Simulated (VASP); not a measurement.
# Si5Ge (P-6m2) in VASP: relaxation of cell and atoms with PBE

Aim: the relaxation of cell and atoms of Si5Ge with PBE.

Everything below comes from runs of VASP 6.6.1. Logs are shortened: lines on timing, memory, paths and dates and some standing lists are left out, and cuts for length are marked.

### 1 The cell of the first run

The structure is hexagonal, space group P-6m2 (No. 187). The conventional cell has a = 2.817 Å, b = 2.817 Å, c = 13.447 Å, α = 90.00°, β = 90.00°, γ = 120.00°. Within 3.5 Å of Si (site symmetry 3m) lie 12 Si at 2.65 to 2.82 Å. Si (site symmetry 3m) has 9 Si at 2.65 to 2.82 Å and 3 Ge at 2.94 Å within 3.5 Å. Within 3.6 Å of Si (site symmetry -6m2) lie 12 Si at 2.72 to 2.82 Å. Ge (site symmetry -6m2) has 6 Ge at 2.82 Å and 6 Si at 2.94 Å within 3.7 Å.

### 2 Relaxation of cell and atoms, PBE

Contents of INCAR:

```
SYSTEM = Si5Ge
PREC = Accurate
ENCUT = 600
EDIFF = 1E-7
ISMEAR = 0
SIGMA = 0.1
LREAL = .FALSE.
LASPH = .TRUE.
NELM = 80
ALGO = Normal
ISIF = 3
LWAVE = .FALSE.
LCHARG = .FALSE.
GGA = PE
IBRION = 2
NSW = 100
EDIFFG = -0.01
```

Contents of KPOINTS:

```
regular mesh
0
G
  18 18 4
  0 0 0
```

Contents of POSCAR:

```
Si5Ge
1.0
    2.8167895853      0.0000000000      0.0000000000
   -1.4083947927      2.4394113380      0.0000000000
    0.0000000000      0.0000000000     13.4472952189
Si Ge
5 1
Direct
    0.6666666667      0.3333333333      0.8381436272
    0.6666666667      0.3333333333      0.1618563728
    0.3333333333      0.6666666667      0.6823695801
    0.3333333333      0.6666666667      0.0000000000
    0.3333333333      0.6666666667      0.3176304199
    0.6666666667      0.3333333333      0.5000000000
```

Potentials or basis: VASP PAW PBE potentials, release 64 (Si, Ge_d).

Command:

```console
> cat potpaw_PBE.64/Si/POTCAR potpaw_PBE.64/Ge_d/POTCAR > POTCAR
> mpirun -np 1 vasp_std > vasp.out
```

OUTCAR:

```text
SYSTEM = Si5Ge
   PREC = Accurate
   ENCUT = 600
   EDIFF = 1E-7
   ISMEAR = 0
   LREAL = .FALSE.
   LASPH = .TRUE.
   NELM = 80
   ISIF = 3
   GGA = PE
   IBRION = 2
   NSW = 100
   EDIFFG = -0.01

 ion  position               nearest neighbor table
   1  0.667  0.333  0.838-   3 2.65   3 2.65   3 2.65   4 2.72   4 2.72   4 2.72
   2  0.667  0.333  0.162-   5 2.65   5 2.65   5 2.65   4 2.72   4 2.72   4 2.72
   3  0.333  0.667  0.682-   1 2.65   1 2.65   1 2.65   6 2.94   6 2.94   6 2.94
   4  0.333  0.667  0.000-   1 2.72   2 2.72   1 2.72   2 2.72   1 2.72   2 2.72
   5  0.333  0.667  0.318-   2 2.65   2 2.65   2 2.65   6 2.94   6 2.94   6 2.94
   6  0.667  0.333  0.500-   3 2.94   5 2.94   3 2.94   5 2.94   3 2.94   5 2.94

  LATTYP: Found a hexagonal cell.
 ALAT       =     2.8167895853
 C/A-ratio  =     4.7739793164

  Lattice vectors:

 A1 = (   2.8167895853,   0.0000000000,   0.0000000000)
 A2 = (  -1.4083947927,   2.4394113380,   0.0000000000)
 A3 = (   0.0000000000,   0.0000000000,  13.4472952189)

Analysis of symmetry for initial positions (statically):
=====================================================================
 Subroutine PRICEL returns:
 Original cell was already a primitive cell.

 Routine SETGRP: Setting up the symmetry group for a
 hexagonal supercell.

 Subroutine GETGRP returns: Found 12 space group operations
 (whereof 12 operations were pure point group operations)
 out of a pool of 24 trial point group operations.

The static configuration has the point symmetry D_3h.

Analysis of symmetry for dynamics (positions and initial velocities):
=====================================================================
 Subroutine PRICEL returns:
 Original cell was already a primitive cell.

 Routine SETGRP: Setting up the symmetry group for a
 hexagonal supercell.

 Subroutine GETGRP returns: Found 12 space group operations
 (whereof 12 operations were pure point group operations)
 out of a pool of 24 trial point group operations.

The dynamic configuration has the point symmetry D_3h.

 Subroutine INISYM returns: Found 12 space group operations
 (whereof 12 operations are pure point group operations),
 and found     1 'primitive' translations

----------------------------------------------------------------------------------------

                                     Primitive cell

  volume of cell :      92.4005

  direct lattice vectors                    reciprocal lattice vectors
     2.816789585  0.000000000  0.000000000     0.355014093  0.204967482  0.000000000
    -1.408394793  2.439411338  0.000000000     0.000000000  0.409934964  0.000000000
     0.000000000  0.000000000 13.447295219     0.000000000  0.000000000  0.074364397

  length of vectors
     2.816789585  2.816789585 13.447295219     0.409934964  0.409934964  0.074364397

  position of ions in fractional coordinates (direct lattice)
     0.666666667  0.333333333  0.838143627
     0.666666667  0.333333333  0.161856373
     0.333333333  0.666666667  0.682369580
     0.333333333  0.666666667  0.000000000
     0.333333333  0.666666667  0.317630420
     0.666666667  0.333333333  0.500000000

  ion indices of the primitive-cell ions
   primitive index   ion index
                 1           1
                 2           2
                 3           3
                 4           4
                 5           5
                 6           6

----------------------------------------------------------------------------------------

 KPOINTS: regular mesh

Automatic generation of k-mesh.
 Grid dimensions read from file:
 generate k-points for:   18   18    4

 Generating k-lattice:

  Cartesian coordinates                     Fractional coordinates (reciprocal lattice)
     0.019723005  0.011387082  0.000000000     0.055555556  0.000000000  0.000000000
     0.000000000  0.022774165  0.000000000     0.000000000  0.055555556  0.000000000
     0.000000000  0.000000000  0.018591099     0.000000000  0.000000000  0.250000000

  Length of vectors
     0.022774165  0.022774165  0.018591099

  Shift w.r.t. Gamma in fractional coordinates (k-lattice)
     0.000000000  0.000000000  0.000000000

 Subroutine IBZKPT returns following result:
 ===========================================

 Found    111 irreducible k-points:

 Following reciprocal coordinates:
            Coordinates               Weight
  0.000000  0.000000  0.000000      1.000000
  0.055556  0.000000  0.000000      6.000000
  0.111111  0.000000  0.000000      6.000000
  0.166667  0.000000  0.000000      6.000000
  0.222222  0.000000  0.000000      6.000000
  0.277778  0.000000  0.000000      6.000000
[... 16 lines left out ...]
  0.333333  0.111111  0.000000     12.000000
  0.388889  0.111111  0.000000     12.000000
 [... further k-points ...]
   k-points           NKPTS =    111   k-points in BZ     NKDIM =    111   number of bands    NBANDS=     21
   number of dos      NEDOS =    301   number of ions     NIONS =      6
   total plane-waves  NPLWV =  62208
   dimension x,y,z NGX =    24 NGY =   24 NGZ =  108
   dimension x,y,z NGXF=    48 NGYF=   48 NGZF=  216
   ions per type =               5   1
   NGX,Y,Z   is equivalent  to a cutoff of  14.16, 14.16, 13.35 a.u.
   NGXF,Y,Z  is equivalent  to a cutoff of  28.33, 28.33, 26.70 a.u.
 SYSTEM =  Si5Ge
   PREC   = accura    normal or accurate (medium, high low for compatibility)
   ISTART =      0    job   : 0-new  1-cont  2-samecut
   ICHARG =      2    charge: 1-file 2-atom 10-const
   ISPIN  =      1    spin polarized calculation?
   LNONCOLLINEAR =      F non collinear calculations
   LSORBIT =      F    spin-orbit coupling
   LASPH  =      T    aspherical Exc in radial PAW
   ENCUT  =  600.0 eV  44.10 Ry    6.64 a.u.   5.63  5.63 26.86*2*pi/ulx,y,z
   NELM   =     80;   NELMIN=  2; NELMDL= -5     # of ELM steps
   EDIFF  = 0.1E-06   stopping-criterion for ELM
   LREAL  =      F    real-space projection
   EDIFFG = -.1E-01   stopping-criterion for IOM
   NSW    =    100    number of steps for IOM
   IBRION =      2    ionic relax: 0-MD 1-quasi-New 2-CG
   NFREE  =      1    steps in history (QN), initial steepest desc. (CG)
   ISIF   =      3    stress and relaxation
   ISYM   =      2    0-nonsym 1-usesym 2-fastsym
   POTIM  = 0.5000    time-step for ionic-motion
   TEBEG  =    0.0;   TEEND  =   0.0 temperature during run
   PSTRESS=    0.0 pullay stress
   NELECT =      34.0000    total number of electrons
   NUPDOWN=      -1.0000    fix difference up-down
   EMIN   =  10.00;   EMAX   =-10.00  energy-range for DOS
   EFERMI =   0.00;   METHOD = LEGACY
   ISMEAR =     0;   SIGMA  =   0.10  broadening in eV -4-tet -1-fermi 0-gaus
   EFERMI_NEDOS =   21; number of points for ismear=-14 and -15
   IALGO  =     38    algorithm
   IMIX   =      4    mixing-type and parameters
     AMIX     =   0.40;   BMIX     =  1.00
     AMIX_MAG =   1.60;   BMIX_MAG =  1.00
  volume/ion in A,a.u.               =      15.40       103.92
  Fermi-wavevector in a.u.,A,eV,Ry     =   1.173122  2.216878 18.724530  1.376214
  Thomas-Fermi vector in A             =   2.309540
   LORBIT       =      0    0 simple, 1 ext, 2 COOP (PROOUT), +10 PAW based schemes
   GGA     = PE    functional components
   LHFCALC =     F    Hartree Fock is set to
   AEXX    =    0.0000 exact exchange contribution
   IVDW    =     0    specifies the selected vdW correction
   LEPSILON=     F    determine dielectric tensor
   LRPA    =     F    only Hartree local field effects (RPA)
 conjugate gradient relaxation of ions
 non-spin polarized calculation
 Gauss-broadening in eV      SIGMA  =   0.10
  energy-cutoff  :      600.00
  volume of cell :       92.40
 maximum number of plane-waves:      3125
 NGX is ok and might be reduce to    24
   NGX = 11   NGY = 11   NGZ = 53

--------------------------------------- Ionic step        1  -------------------------------------------

 number of electron      34.0000001 magnetization

 Free energy of the ion-electron system (eV)
  ---------------------------------------------------
  ext. energy  EPLUGINS =         0.00000000
  ---------------------------------------------------
  free energy    TOTEN  =       -28.51514420 eV

  energy without entropy =      -28.50470514  energy(sigma->0) =      -28.50992467

------------------------ aborting loop because EDIFF is reached ----------------------------------------

  FORCE on cell =-STRESS in cart. coord.  units (eV):
  Direction    XX          YY          ZZ          XY          YZ          ZX
  --------------------------------------------------------------------------------------
  -------------------------------------------------------------------------------------
  Total       -0.3485244     -0.3485244      0.8350237      0.0000000     -0.0000000      0.0000000
  in kB       -6.0432345     -6.0432345     14.4788809      0.0000000     -0.0000000      0.0000000
  external PRESSURE =       0.7974707 kB  Pullay stress =       0.0000000 kB
[... 101 lines left out ...]
  FREE ENERGIE OF THE ION-ELECTRON SYSTEM (eV)
  ---------------------------------------------------
  free  energy   TOTEN  =       -28.5261674849 eV

  energy  without entropy=      -28.5122729962  energy(sigma->0) =      -28.51922024

[... ionic steps 4 to 14 ...]

--------------------------------------- Ionic step       15  -------------------------------------------

 number of electron      34.0000006 magnetization

------------------------ aborting loop because EDIFF is reached ----------------------------------------
[... 75 lines left out ...]
--------------------------------------- Ionic step       17  -------------------------------------------

 number of electron      34.0000005 magnetization

 Free energy of the ion-electron system (eV)
  ---------------------------------------------------
  ext. energy  EPLUGINS =         0.00000000
  ---------------------------------------------------
  free energy    TOTEN  =       -28.55042185 eV

  energy without entropy =      -28.54250002  energy(sigma->0) =      -28.54646093

 E-fermi :   9.3674     XC(G=0): -11.1682

 val. band max:        9.3664155618   @ k =   0.2778   0.0556   0.0000
 cond. band min:       9.3887484368   @ k =   0.2222   0.1667   0.5000
 fundamental gap:      0.0223328750
 Fermi energy:         9.3674088874

 k-point     1 :       0.0000    0.0000    0.0000
  band No.  band energies     occupation
      1     -15.5758      2.00000
      2     -15.5472      2.00000
      3     -15.5472      2.00000
      4     -15.4411      2.00000
      5     -15.4411      2.00000
      6      -4.8627      2.00000
[... 565 lines left out ...]
     20      10.4242      0.00000
     21      10.6609      0.00000

 [... further k-points ...]

------------------------ aborting loop because EDIFF is reached ----------------------------------------

  FORCE on cell =-STRESS in cart. coord.  units (eV):
  Direction    XX          YY          ZZ          XY          YZ          ZX
  --------------------------------------------------------------------------------------
  -------------------------------------------------------------------------------------
  Total       -0.0579111     -0.0579111     -0.0054994      0.0000000     -0.0000000      0.0000000
  in kB       -1.0046224     -1.0046224     -0.0954013      0.0000000     -0.0000000      0.0000000
  external PRESSURE =      -0.7015487 kB  Pullay stress =       0.0000000 kB
[... 21 lines left out ...]
  FREE ENERGIE OF THE ION-ELECTRON SYSTEM (eV)
  ---------------------------------------------------
  free  energy   TOTEN  =       -28.5504218460 eV

  energy  without entropy=      -28.5425000163  energy(sigma->0) =      -28.54646093

 reached required accuracy - stopping structural energy minimisation
```

Run time: 51 min. Hardware: 1 thread of Intel Xeon Platinum 8259CL at 2.50GHz (Skylake/Cascade Lake), shared host; peak memory 0.43 GiB.

Results:

| Quantity | Value |
| --- | --- |
| Free energy | -28.5504 eV |
| Relaxed volume | 15.39 Å³/atom |
| Relaxed cell | a = 2.763 Å, b = 2.763 Å, c = 13.968 Å, α = 90.00°, β = 90.00°, γ = 120.00° |
| Space group after relaxing (to 0.1 Å) | P-6m2 (No. 187) |
| Energy gained by relaxing | 5.9 meV/atom |
| Ionic steps | 17 |
| Pressure after relaxing | -0.1 GPa |
| Largest force after relaxing | 0.005 eV/Å |

Forces on the atoms (eV/Å):
```
Si   0.000  0.000 -0.005
Si   0.000  0.000  0.005
Si   0.000  0.000  0.005
Si   0.000  0.000  0.000
Si   0.000  0.000 -0.005
Ge   0.000  0.000  0.000
```

The path:
| step | energy change (eV) | largest force (eV/Å) | pressure (GPa) | volume (Å³) |
| --- | --- | --- | --- | --- |
| 1 | 0.0000 | 0.0969 | 0.08 | 92.40 |
| 2 | -0.0063 | 0.0458 | -0.07 | 92.50 |
| 3 | -0.0110 | 0.0265 | -0.22 | 92.59 |
| 4 | -0.0230 | 0.0382 | -0.51 | 92.77 |
| 5 | -0.0097 | 0.2104 | -0.89 | 93.05 |
| 6 | -0.0283 | 0.1114 | -0.68 | 92.87 |
| 7 | -0.0263 | 0.1259 | 0.69 | 91.33 |
| 8 | -0.0306 | 0.1213 | -0.14 | 92.25 |
| 9 | -0.0324 | 0.0638 | 0.26 | 91.85 |
| 10 | -0.0324 | 0.0585 | 0.30 | 91.81 |
| 11 | -0.0339 | 0.0341 | 0.05 | 92.13 |
| 12 | -0.0342 | 0.0464 | -0.16 | 92.41 |
| 13 | -0.0349 | 0.0381 | -0.01 | 92.28 |
| 14 | -0.0349 | 0.0387 | -0.03 | 92.29 |
| 15 | -0.0352 | 0.0230 | 0.09 | 92.18 |
| 16 | -0.0352 | 0.0136 | 0.14 | 92.12 |
| 17 | -0.0353 | 0.0054 | -0.07 | 92.36 |

Final structure:
```
Si Ge
1.0
     2.76317    0.00000    0.00000
    -1.38159    2.39298    0.00000
     0.00000    0.00000   13.96762
Si Ge
5 1
Direct
  0.66667 0.33333 0.84152
  0.66667 0.33333 0.15848
  0.33333 0.66667 0.68392
  0.33333 0.66667 0.00000
  0.33333 0.66667 0.31608
  0.66667 0.33333 0.50000
```

Levels at points of the mesh, in eV from the Fermi level:
| k point | band 15 | band 16 | band 17 | band 18 | band 19 | band 20 |
| --- | --- | --- | --- | --- | --- | --- |
| (0.00, 0.00, 0.00) | 3.61 | 4.27 | 7.84 | 7.84 | 8.40 | 8.40 |
| (0.50, 0.00, 0.00) | -4.30 | -1.84 | -1.81 | -1.38 | 0.33 | 2.97 |
| (0.00, 0.00, 0.50) | 0.84 | 6.87 | 7.80 | 7.85 | 7.85 | 8.34 |
| (0.50, 0.00, 0.50) | -3.39 | -3.15 | -2.60 | 0.28 | 1.03 | 1.45 |

Caveat: the highest band isn't always empty, so the run may have too few bands.

A closer look at the VASP input:

There is a warning in the output of the VASP run above:

```
Your highest band is occupied at some k-points! Unless you are
performing a calculation for an insulator or semiconductor, without
unoccupied bands, you have included TOO FEW BANDS!! Please increase
the parameter NBANDS in file INCAR to ensure that the highest band
is unoccupied at all k-points. It is always recommended to include
a few unoccupied bands to accelerate the convergence of
molecular-dynamics runs (even for insulators or semiconductors),
since the presence of unoccupied bands improves wavefunction
prediction and helps to suppress 'band-crossings'.
```

With 21 bands the highest one wasn't always empty. A run without an empty band can't tell whether further states should be occupied, and if they should, its results are off.

The run was repeated with this line in the INCAR, all else as before:

```
NBANDS = 30
```

The warning no longer appears.

|  | first run | second run |
| --- | --- | --- |
| energy per atom, σ → 0 (eV) | -4.7577 | -4.7637 |
| relaxed volume per atom (Å³) | 15.39 | 15.34 |
| relaxed length of the first cell vector (Å) | 2.763 | 2.760 |
| relaxed length of the third cell vector (Å) | 13.968 | 13.950 |

With the change the energy per atom falls by 0.0060 eV. As far as this setting goes, the second run's values are the better ones. But the second run ends far from its input cell, whose plane waves it kept, so it should be relaxed again from there. The other settings and the input cell are as before, and weren't tested.

Both runs used VASP 6.6.1, the later one in a build with local bug fixes that don't change this comparison. The second took 46 min on one core of an Intel Xeon Platinum 8375C, on a shared host.
